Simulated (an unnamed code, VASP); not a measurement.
# HfO2: VASP beside the unnamed code

Wanted: the spread between two codes on one cell, functional and k mesh. The cell is taken from a series of runs on this material, whose earlier steps may have relaxed, scaled, displaced or heated it; both programs get it as it stands.

Method: plane waves, with VASP 6.6.1 beside it; PBE, in the unnamed code.

## 1. The starting structure

The cell holds 3 atoms: 1 Hf and 2 O. Cell: a = 3.252 Å, b = 3.179 Å, c = 28.308 Å, α = 90.0°, β = 90.0°, γ = 120.8°. Vacuum lies along c.

## 2. VASP: zone-centre phonons, PBE, pair 1

Second derivatives magnify differences that forces hide, and they need a tight electronic threshold.

Lines of VASP's logs that name or quote its potential files are left out.

The input, INCAR:

```
SYSTEM = HfO2
PREC = Accurate
ENCUT = 600
EDIFF = 1E-08
NELM = 120
ISMEAR = 0
SIGMA = 0.01
LREAL = .FALSE.
ALGO = Normal
GGA = PE
NBANDS = 17
LASPH = .TRUE.
LORBIT = 11
LWAVE = .FALSE.
LCHARG = .FALSE.
ISIF = 2
LDIPOL = .TRUE.
IDIPOL = 3
DIPOL = 0.5 0.5 0.353
LVHAR = .TRUE.
IBRION = 8
GGA_COMPAT = .FALSE.
EFERMI = MIDGAP
NELMDL = -8
KPAR = 2
```

The input, POSCAR:

```
HfO2
1.0
    3.2523832784      0.0000000000      0.0000000000
   -1.6261916392      2.7321471457      0.0000000000
    0.0000000000      0.0000000000     28.3080000000
Hf O
1 2
Direct
    0.0000000000      0.0000000000      0.3532570298
    0.3352174357      0.6704348714      0.3883462776
    0.6647825643      0.3295651286      0.3181677820
```

The input, KPOINTS:

```
Automatic mesh
0
Gamma
9 9 1
0 0 0
```

Potentials, in the order of the species: Hf_pv and O (PBE family, release 64).

The run is started by

```
$ mpirun -np 2 vasp_std
```

Numbers of over 12 decimals in the logs are rounded to 6 here.

The log of the run:

```text
[banner, memory and clock lines left out]
running    2 mpi-ranks, on    1 nodes
 distrk:  each k-point on    1 cores,    2 groups
 distr:  one band on    1 cores,    1 groups

 POSCAR found type information on POSCAR HfO
 POSCAR found :  2 types and       3 ions
 LDA part: xc-table for (Slater+PW92), standard interpolation
 POSCAR, INCAR and KPOINTS ok, starting setup
 FFT: planning ... GRIDC
 FFT: planning ... GRID_SOFT
 FFT: planning ... GRID
 WAVECAR not read
 entering main loop
       N       E                     dE             d eps       ncg     rms          rms(c)
DAV:   1     0.149957335498E+03    0.14996E+03   -0.10691E+04  1058   0.106E+03
DAV:   2    -0.138970119248E+02   -0.16385E+03   -0.15596E+03  1184   0.224E+02
DAV:   3    -0.348852746865E+02   -0.20988E+02   -0.20930E+02  1024   0.840E+01
DAV:   4    -0.352137105955E+02   -0.32844E+00   -0.32764E+00  1280   0.120E+01
DAV:   5    -0.352179774433E+02   -0.42668E-02   -0.42645E-02  1130   0.127E+00
DAV:   6    -0.352180929115E+02   -0.11547E-03   -0.11546E-03  1209   0.204E-01
DAV:   7    -0.352180969485E+02   -0.40370E-05   -0.40368E-05  1196   0.361E-02
DAV:   8    -0.352180971071E+02   -0.15863E-06   -0.15860E-06  1243   0.721E-03    0.575E+01
DAV:   9    -0.300155313563E+02    0.52026E+01   -0.29415E+01   964   0.348E+01    0.491E+01
DAV:  10    -0.298839085927E+02    0.13162E+00   -0.22375E+00  1013   0.114E+01    0.194E+01
DAV:  11    -0.298148054919E+02    0.69103E-01   -0.42984E-01  1275   0.414E+00    0.232E+00
DAV:  12    -0.298084014349E+02    0.64041E-02   -0.23570E-02  1183   0.129E+00    0.214E+00
DAV:  13    -0.298072553872E+02    0.11460E-02   -0.36025E-03  1283   0.420E-01    0.550E-01
DAV:  14    -0.298074386972E+02   -0.18331E-03   -0.55892E-04  1009   0.174E-01    0.331E-01
[...]
DAV:  23    -0.298083284474E+02   -0.14427E-04   -0.42921E-07  1049   0.204E-03    0.408E-04
DAV:  24    -0.298083314593E+02   -0.30118E-05   -0.61682E-08  1113   0.777E-04    0.204E-04
DAV:  25    -0.298083332385E+02   -0.17792E-05   -0.60837E-09   946   0.327E-04    0.386E-04
DAV:  26    -0.298083334960E+02   -0.25750E-06   -0.50075E-10  1010   0.140E-04    0.995E-05
DAV:  27    -0.298083337300E+02   -0.23404E-06   -0.16369E-09   677   0.136E-04    0.378E-05
DAV:  28    -0.298083337524E+02   -0.22354E-07    0.57824E-11   896   0.491E-05    0.163E-05
DAV:  29    -0.298083337625E+02   -0.10156E-07    0.13877E-10   772   0.344E-05    0.111E-05
DAV:  30    -0.298083337679E+02   -0.53724E-08    0.19568E-10   862   0.200E-05
   1 F= -.29808334E+02 E0= -.29808334E+02  d E =0.000000E+00
 Linear response reoptimize wavefunctions to high precision
DAV:   1    -0.298083337687E+02   -0.76238E-09    0.18501E-10   886   0.101E-05
DAV:   2    -0.298083337687E+02   -0.72760E-11    0.19286E-10   876   0.233E-06
 Linear response DOF=           6
 Linear response progress:
  Degree of freedom:   1/  6
       N       E                     dE             d eps       ncg     rms          rms(c)
RMM:   1    -0.222721866032E+00   -0.22272E+00    0.26008E+00  1058   0.997E+00
RMM:   2    -0.217248885375E+00    0.54730E-02   -0.29962E-02  1342   0.116E+00    0.927E-01
RMM:   3    -0.216418553369E+00    0.83033E-03   -0.10465E-03  1526   0.180E-01    0.515E-01
RMM:   4    -0.215650428938E+00    0.76812E-03   -0.18566E-04  1695   0.907E-02    0.199E-01
RMM:   5    -0.215291692732E+00    0.35874E-03   -0.22310E-05  1701   0.371E-02    0.162E-02
RMM:   6    -0.215307840034E+00   -0.16147E-04   -0.42869E-06  1758   0.120E-02    0.196E-02
RMM:   7    -0.215307641249E+00    0.19878E-06   -0.54728E-07  1865   0.383E-03    0.138E-02
RMM:   8    -0.215296720382E+00    0.10921E-04   -0.22595E-07  1757   0.213E-03    0.114E-03
RMM:   9    -0.215295713491E+00    0.10069E-05   -0.42877E-06  1909   0.643E-04    0.318E-04
RMM:  10    -0.215295833054E+00   -0.11956E-06   -0.25770E-06  1832   0.273E-04    0.115E-04
RMM:  11    -0.215295962639E+00   -0.12959E-06   -0.20985E-06  1915   0.176E-04    0.732E-05
RMM:  12    -0.215295976622E+00   -0.13983E-07   -0.14295E-06  1908   0.140E-04    0.367E-05
RMM:  13    -0.215295996528E+00   -0.19906E-07   -0.10423E-06  1798   0.124E-04    0.240E-05
RMM:  14    -0.215295997067E+00   -0.53906E-09   -0.82729E-07  1711   0.118E-04    0.135E-05
[...]
RMM:  49    -0.215296001273E+00   -0.49654E-11   -0.22025E-07  1591   0.110E-04    0.479E-08
 first order change of Fermi-energy   0.30180E-03
 force on displaced ion       1 direction 1 :  -6.923   0.000   0.000
 Linear response progress:
  Degree of freedom:   2/  6
       N       E                     dE             d eps       ncg     rms          rms(c)
RMM:   1    -0.221692378704E+00   -0.22169E+00    0.26562E+00  1032   0.101E+01
RMM:   2    -0.215390981218E+00    0.63014E-02   -0.30804E-02  1344   0.119E+00    0.966E-01
RMM:   3    -0.214539764052E+00    0.85122E-03   -0.11036E-03  1526   0.185E-01    0.535E-01
RMM:   4    -0.213769537070E+00    0.77023E-03   -0.20031E-04  1719   0.925E-02    0.214E-01
RMM:   5    -0.213392905083E+00    0.37663E-03   -0.23852E-05  1711   0.383E-02    0.171E-02
RMM:   6    -0.213410070454E+00   -0.17165E-04   -0.44114E-06  1782   0.122E-02    0.202E-02
RMM:   7    -0.213409824090E+00    0.24636E-06   -0.56893E-07  1913   0.371E-03    0.162E-02
[...]
RMM: 113    -0.288444939171E+00   -0.15727E-08    0.36468E-07  1624   0.139E-04    0.567E-07
RMM: 114    -0.288444938502E+00    0.66821E-09    0.29518E-07  1630   0.139E-04    0.695E-07
RMM: 115    -0.288444939225E+00   -0.72275E-09    0.45268E-07  1620   0.139E-04    0.559E-07
RMM: 116    -0.288444938298E+00    0.92702E-09    0.20915E-07  1630   0.139E-04    0.708E-07
RMM: 117    -0.288444938270E+00    0.28231E-10    0.36842E-07  1622   0.139E-04    0.577E-07
RMM: 118    -0.288444939195E+00   -0.92524E-09    0.28208E-07  1625   0.139E-04    0.694E-07
RMM: 119    -0.288444937562E+00    0.16335E-08    0.44315E-07  1620   0.139E-04    0.571E-07
RMM: 120    -0.288444941553E+00   -0.39910E-08    0.25830E-07  1628   0.139E-04    0.707E-07
 first order change of Fermi-energy   0.19219E+00
 force on displaced ion       1 direction 3 :   0.000  -1.403 -34.385
 Linear response progress:
  Degree of freedom:   4/  6
       N       E                     dE             d eps       ncg     rms          rms(c)
RMM:   1    -0.365756670084E+00   -0.36576E+00    0.31300E-01  3233   0.391E+00
RMM:   2    -0.360308679635E+00    0.54480E-02   -0.10405E-02  2370   0.675E-01    0.859E-01
RMM:   3    -0.361669542834E+00   -0.13609E-02   -0.95296E-04  2262   0.196E-01    0.510E-01
RMM:   4    -0.364085979451E+00   -0.24164E-02   -0.84329E-04  2238   0.198E-01    0.390E-02
RMM:   5    -0.363812975370E+00    0.27300E-03   -0.51255E-05  2399   0.399E-02    0.315E-02
RMM:   6    -0.363719882883E+00    0.93092E-04   -0.37405E-06  2528   0.124E-02    0.252E-02
RMM:   7    -0.363704448844E+00    0.15434E-04   -0.39691E-07  2368   0.451E-03    0.975E-03
RMM:   8    -0.363691153399E+00    0.13295E-04   -0.10667E-07  2425   0.215E-03    0.150E-03
RMM:   9    -0.363696938251E+00   -0.57849E-05   -0.32853E-08  2687   0.853E-04    0.914E-04
RMM:  10    -0.363697325156E+00   -0.38691E-06   -0.22802E-08  2580   0.402E-04    0.426E-04
RMM:  11    -0.363696942513E+00    0.38264E-06   -0.25116E-08  2761   0.190E-04    0.605E-05
RMM:  12    -0.363697045182E+00   -0.10267E-06   -0.33977E-08  2754   0.158E-04    0.735E-06
RMM:  13    -0.363697077263E+00   -0.32081E-07   -0.19509E-08  2801   0.144E-04    0.996E-06
RMM:  14    -0.363697060538E+00    0.16725E-07   -0.37241E-08  2692   0.142E-04    0.146E-06
RMM:  15    -0.363697063070E+00   -0.25321E-08   -0.12054E-08  2486   0.140E-04    0.718E-07
 first order change of Fermi-energy  -0.15268E-04
 force on displaced ion       2 direction 1 :  -9.080   0.016  -0.003
 Linear response progress:
  Degree of freedom:   5/  6
       N       E                     dE             d eps       ncg     rms          rms(c)
RMM:   1    -0.365242635096E+00   -0.36524E+00    0.31196E-01  1971   0.391E+00
RMM:   2    -0.360032598591E+00    0.52100E-02   -0.10648E-02  1434   0.671E-01    0.896E-01
RMM:   3    -0.361434196658E+00   -0.14016E-02   -0.95402E-04  1386   0.193E-01    0.530E-01
RMM:   4    -0.363848007269E+00   -0.24138E-02   -0.78953E-04  1359   0.193E-01    0.390E-02
RMM:   5    -0.363614805571E+00    0.23320E-03   -0.48885E-05  1474   0.381E-02    0.314E-02
RMM:   6    -0.363513664618E+00    0.10114E-03   -0.37994E-06  1512   0.128E-02    0.235E-02
RMM:   7    -0.363501374424E+00    0.12290E-04   -0.39477E-07  1466   0.441E-03    0.107E-02
RMM:   8    -0.363487768996E+00    0.13605E-04   -0.99304E-08  1519   0.211E-03    0.191E-03
RMM:   9    -0.363492593006E+00   -0.48240E-05   -0.23428E-08  1615   0.736E-04    0.139E-03
RMM:  10    -0.363493568826E+00   -0.97582E-06   -0.97180E-09  1595   0.339E-04    0.203E-04
RMM:  11    -0.363492905798E+00    0.66303E-06    0.86672E-10  1590   0.212E-04    0.512E-05
RMM:  12    -0.363492991025E+00   -0.85226E-07    0.55425E-08  1620   0.159E-04    0.156E-05
RMM:  13    -0.363492979297E+00    0.11727E-07    0.77567E-08  1640   0.142E-04    0.266E-05
RMM:  14    -0.363492997728E+00   -0.18431E-07    0.10718E-08  1649   0.150E-04    0.374E-05
RMM:  15    -0.363492993406E+00    0.43225E-08    0.45307E-08  1647   0.131E-04    0.722E-06
 first order change of Fermi-energy   0.71958E-02
 force on displaced ion       2 direction 2 :  -0.000 -10.130  -0.584
 Linear response progress:
  Degree of freedom:   6/  6
       N       E                     dE             d eps       ncg     rms          rms(c)
RMM:   1    -0.399808948391E+00   -0.39981E+00    0.29348E-01  2123   0.395E+00
RMM:   2    -0.384995432588E+00    0.14814E-01   -0.10413E-02  1493   0.707E-01    0.794E-01
RMM:   3    -0.385521401867E+00   -0.52597E-03   -0.45859E-03  1451   0.347E-01    0.490E-01
RMM:   4    -0.386655246713E+00   -0.11338E-02   -0.20373E-03  1509   0.252E-01    0.137E-01
RMM:   5    -0.386656721583E+00   -0.14749E-05   -0.52414E-04  1464   0.123E-01    0.393E-02
RMM:   6    -0.386474135081E+00    0.18259E-03   -0.26286E-05  1547   0.266E-02    0.227E-02
RMM:   7    -0.386439816713E+00    0.34318E-04   -0.18100E-06  1556   0.876E-03    0.806E-03
RMM:   8    -0.386439858344E+00   -0.41631E-07   -0.10689E-06  1478   0.482E-03    0.245E-03
RMM:   9    -0.386448542949E+00   -0.86846E-05   -0.51215E-07  1566   0.257E-03    0.764E-04
RMM:  10    -0.386455907294E+00   -0.73643E-05   -0.53002E-07  1529   0.233E-03    0.867E-04
RMM:  11    -0.386452097077E+00    0.38102E-05   -0.78863E-07  1643   0.238E-03    0.399E-04
RMM:  12    -0.386448967016E+00    0.31301E-05   -0.40130E-07  1673   0.143E-03    0.218E-04
RMM:  13    -0.386444193780E+00    0.47732E-05   -0.38607E-07  1680   0.911E-04    0.547E-04
RMM:  14    -0.386443308306E+00    0.88547E-06   -0.35756E-07  1636   0.342E-04    0.213E-04
[...]
RMM:  19    -0.386439951396E+00   -0.21874E-08   -0.23353E-07  1698   0.212E-04    0.186E-05
RMM:  20    -0.386439985323E+00   -0.33927E-07   -0.16698E-07  1715   0.228E-04    0.102E-05
RMM:  21    -0.386440035790E+00   -0.50468E-07   -0.97254E-08  1642   0.203E-04    0.860E-06
RMM:  22    -0.386440088560E+00   -0.52769E-07   -0.74635E-08  1637   0.200E-04    0.531E-06
RMM:  23    -0.386440117782E+00   -0.29222E-07   -0.79377E-08  1588   0.194E-04    0.506E-07
RMM:  24    -0.386440138349E+00   -0.20567E-07   -0.51491E-08  1601   0.193E-04    0.887E-07
RMM:  25    -0.386440150050E+00   -0.11701E-07   -0.96229E-08  1568   0.193E-04    0.693E-07
RMM:  26    -0.386440157832E+00   -0.77824E-08   -0.90333E-08  1547   0.193E-04    0.582E-07
 first order change of Fermi-energy  -0.30875E+01
 force on displaced ion       2 direction 3 :  -0.000  -0.612 -14.616
 Linear response finished
```

OUTCAR, selected parts (step 2):

```text
ion  position               nearest neighbor table
   1  0.000  0.000  0.353-   3 2.08   2 2.08   3 2.11   3 2.11   2 2.11   2 2.11
   2  0.335  0.670  0.388-   1 2.08   1 2.11   1 2.11
   3  0.665  0.330  0.318-   1 2.08   1 2.11   1 2.11

  LATTYP: Found a base centered orthorhombic cell.
 ALAT       =     3.2523832784
 B/A-ratio  =     1.6800892834
 C/A-ratio  =     8.7037712277

 Subroutine GETGRP returns: Found  4 space group operations
 (whereof  2 operations were pure point group operations)

The static configuration has the point symmetry C_1h.
 The point group associated with its full space group is C_2h.

 Found     25 irreducible k-points:

   k-points           NKPTS =     25   k-points in BZ     NKDIM =     25   number of bands    NBANDS=     17

   dimension x,y,z NGX =    28 NGY =   28 NGZ =  240
   dimension x,y,z NGXF=    56 NGYF=   56 NGZF=  480

   ENCUT  =  600.0 eV  44.10 Ry    6.64 a.u.   6.50  6.35 56.54*2*pi/ulx,y,z

   NELECT =      22.0000    total number of electrons

 k-points in reciprocal lattice and weights: Automatic mesh
   0.00000000  0.00000000  0.00000000       0.012
   0.11111111  0.00000000  0.00000000       0.049
   0.22222222 -0.00000000  0.00000000       0.049
   0.33333333  0.00000000  0.00000000       0.049
   0.44444444 -0.00000000  0.00000000       0.049
   0.00000000  0.11111111  0.00000000       0.025
   0.11111111  0.11111111  0.00000000       0.049
   0.22222222  0.11111111  0.00000000       0.049
   0.33333333  0.11111111  0.00000000       0.049
[...]
0.00000000  0.44444444  0.00000000       0.025
   0.11111111  0.44444444  0.00000000       0.025

 dipolmoment           0.000000      0.000000     -0.000000 electrons x Angstroem

 average (electrostatic) potential at core
       1 -47.0535       2 -79.6492       3 -79.6492

  Total       -0.1651353      2.0534768     -0.5225186      0.0000000     -0.0193254      0.0000000
  in kB       -1.0518057     13.0793270     -3.3281072      0.0000000     -0.1230906      0.0000000
  external PRESSURE =       2.8998047 kB  Pullay stress =       0.0000000 kB

  energy-cutoff  :      600.00
  volume of cell :      251.54
      direct lattice vectors                 reciprocal lattice vectors
     3.252383278  0.000000000  0.000000000     0.307466837  0.183006249  0.000000000
    -1.626191639  2.732147146  0.000000000     0.000000000  0.366012497  0.000000000
     0.000000000  0.000000000 28.308000000     0.000000000  0.000000000  0.035325703

 POSITION                                       TOTAL-FORCE (eV/Angst)
 -----------------------------------------------------------------------------------
      0.00000      0.00000     10.00000         0.000000     -0.000000      0.000000
      0.00000      1.83173     10.99331         0.000000     -0.009640     -0.219762
      1.62619      0.90042      9.00669        -0.000000      0.009640      0.219762
 -----------------------------------------------------------------------------------
    total drift:                                0.000000      0.000004     -0.000024

 Eigenvectors and eigenvalues of the dynamical matrix
 ----------------------------------------------------

   1 f  =   16.551943 THz   103.998923 2PiTHz  552.113380 cm-1    68.453304 meV
             X         Y         Z           dx          dy          dz
      0.000000  0.000000 10.000000    -0.000000   -0.000000   -0.000000
      0.000000  1.831727 10.993306    -0.000000   -0.127774   -0.695467
      1.626192  0.900420  9.006694     0.000000    0.127774    0.695467

   2 f  =   15.585585 THz    97.927116 2PiTHz  519.879142 cm-1    64.456770 meV
             X         Y         Z           dx          dy          dz
      0.000000  0.000000 10.000000    -0.000000    0.000000    0.000000
      0.000000  1.831727 10.993306    -0.000000   -0.695467    0.127774
      1.626192  0.900420  9.006694     0.000000    0.695467   -0.127774

   3 f  =   14.986364 THz    94.162099 2PiTHz  499.891281 cm-1    61.978592 meV
             X         Y         Z           dx          dy          dz
      0.000000  0.000000 10.000000     0.000000    0.000000   -0.000000
      0.000000  1.831727 10.993306     0.707107   -0.000000    0.000000
      1.626192  0.900420  9.006694    -0.707107    0.000000    0.000000

   4 f  =   14.956799 THz    93.976337 2PiTHz  498.905098 cm-1    61.856321 meV
             X         Y         Z           dx          dy          dz
      0.000000  0.000000 10.000000     0.000000   -0.038583   -0.463330
      0.000000  1.831727 10.993306    -0.000000    0.064974    0.622653
      1.626192  0.900420  9.006694     0.000000    0.064974    0.622653

   5 f  =    8.707043 THz    54.707964 2PiTHz  290.435688 cm-1    36.009420 meV
             X         Y         Z           dx          dy          dz
      0.000000  0.000000 10.000000    -0.000000    0.387148   -0.066856
      0.000000  1.831727 10.993306    -0.000000   -0.647941    0.054734
      1.626192  0.900420  9.006694     0.000000   -0.647941    0.054734

   6 f  =    7.892102 THz    49.587536 2PiTHz  263.252171 cm-1    32.639095 meV
             X         Y         Z           dx          dy          dz
      0.000000  0.000000 10.000000    -0.390129    0.000000    0.000000
      0.000000  1.831727 10.993306     0.651076    0.000000    0.000000
      1.626192  0.900420  9.006694     0.651076   -0.000000    0.000000

   7 f/i=    0.001915 THz     0.012033 2PiTHz    0.063883 cm-1     0.007920 meV
             X         Y         Z           dx          dy          dz
      0.000000  0.000000 10.000000     0.920760    0.000000    0.000000
      0.000000  1.831727 10.993306     0.275863    0.000000    0.000000
      1.626192  0.900420  9.006694     0.275863    0.000000    0.000000

   8 f/i=    0.007532 THz     0.047324 2PiTHz    0.251237 cm-1     0.031149 meV
             X         Y         Z           dx          dy          dz
      0.000000  0.000000 10.000000     0.000000   -0.921184   -0.002097
      0.000000  1.831727 10.993306     0.000000   -0.275150   -0.000609
      1.626192  0.900420  9.006694     0.000000   -0.275150   -0.000609

   9 f/i=    1.280942 THz     8.048396 2PiTHz   42.727624 cm-1     5.297548 meV
             X         Y         Z           dx          dy          dz
      0.000000  0.000000 10.000000    -0.000000    0.006875    0.883658
      0.000000  1.831727 10.993306    -0.000000   -0.015607    0.330616
      1.626192  0.900420  9.006694    -0.000000   -0.015607    0.330616

 ELASTIC MODULI CONTR FROM IONIC RELAXATION (kBar)
 Direction    XX          YY          ZZ          XY          YZ          ZX
 --------------------------------------------------------------------------------
 XX        -135.3087   -105.6867   -168.9526     -0.0000     48.4156      0.0000
 YY        -105.6867   -167.5131   -178.8209      0.0000    -80.1782     -0.0000
 ZZ        -168.9526   -178.8209   -236.8019     -0.0000     -4.6177      0.0000
 XY          -0.0000      0.0000     -0.0000    -10.8398      0.0000     46.0898
 YZ          48.4156    -80.1782     -4.6177      0.0000   -181.1908     -0.0000
 ZX           0.0000     -0.0000      0.0000     46.0898     -0.0000   -195.9701
 --------------------------------------------------------------------------------

 vacuum level on the upper side and lower side of the slab         1.458         1.458
```

The gap is read on the k-mesh alone, so it is an upper bound where the band edges lie off the mesh. Energies printed during the response cycles are not total energies of the cell. Harder data sets than Hf_pv exist (the GW ones), and pressures, volumes and forces can shift noticeably with them.

## A fault in the set-up: the dipole correction in a response run

The input of VASP's phonon run in step 2 combines linear response (IBRION = 8) with the dipole correction (LDIPOL). VASP doesn't warn of that, but in this version the combination can spoil the modes that move atoms along the normal. The modes show it: a free slab can be moved in any direction at no cost, so three of them must be zero, yet only two lie within 10 cm⁻¹ of zero.

The rerun leaves the dipole correction out. Changes to INCAR:

```diff
-LDIPOL = .TRUE.
-IDIPOL = 3
-DIPOL = 0.5 0.5 0.353
-LVHAR = .TRUE.
-KPAR = 2
+KPAR = 8
```

KPAR shares the k points among the ranks. The runs side by side:

| run | LDIPOL |
| --- | --- |
| first run | on |
| rerun | off |
| finite displacements | on |

The modes in cm⁻¹, with imaginary ones negative and each column sorted, so that a row need not be the same vibration throughout:

| no. | first run | rerun | finite displacements |
| --- | --- | --- | --- |
| 1 | -42.7 | -0.3 | -0.1 |
| 2 | -0.3 | -0.1 | -0.1 |
| 3 | -0.1 | -0.1 | 0.0 |
| 4 | 263.3 | 263.2 | 263.3 |
| 5 | 290.4 | 291.1 | 290.8 |
| 6 | 498.9 | 499.9 | 499.8 |
| 7 | 499.9 | 519.9 | 519.6 |
| 8 | 519.9 | 534.7 | 540.8 |
| 9 | 552.1 | 550.8 | 550.8 |

Finite displacements (IBRION = 6) are an independent check, and do work with the dipole correction. Row by row, the rerun and that check differ by at most 6.1 cm⁻¹. The first run was on 2 MPI ranks of Intel Xeon Platinum 8488C (Sapphire Rapids), shared host. The new runs used another build of VASP 6.6.1, on 8 MPI ranks of AMD EPYC (Zen 3) in a virtual machine, shared host.

Row by row, the first run and the rerun differ most at no. 1 (-42.7 against -0.3 cm⁻¹), no. 7 (499.9 against 519.9 cm⁻¹) and no. 8 (519.9 against 534.7 cm⁻¹). These values supersede the first ones. Other numbers and conclusions above still rest on the first settings, and may be off too.

(Part 1 of 3 ends here.)

[Lines on the potential files, build, host, timing and source positions are cut from VASP's logs without a mark.]

[Logs are printed without paths, hosts, clocks, repeated set-up lines and the standing remarks that a program may print on its own settings, such as how far it seeks lower states.]

[Hosts, paths, dates, database ids (printed as entryN), source tags and the programs' standing remarks are cut or masked in the printed files.]

[VASP runs that did not converge can be left out without a line of their own.]
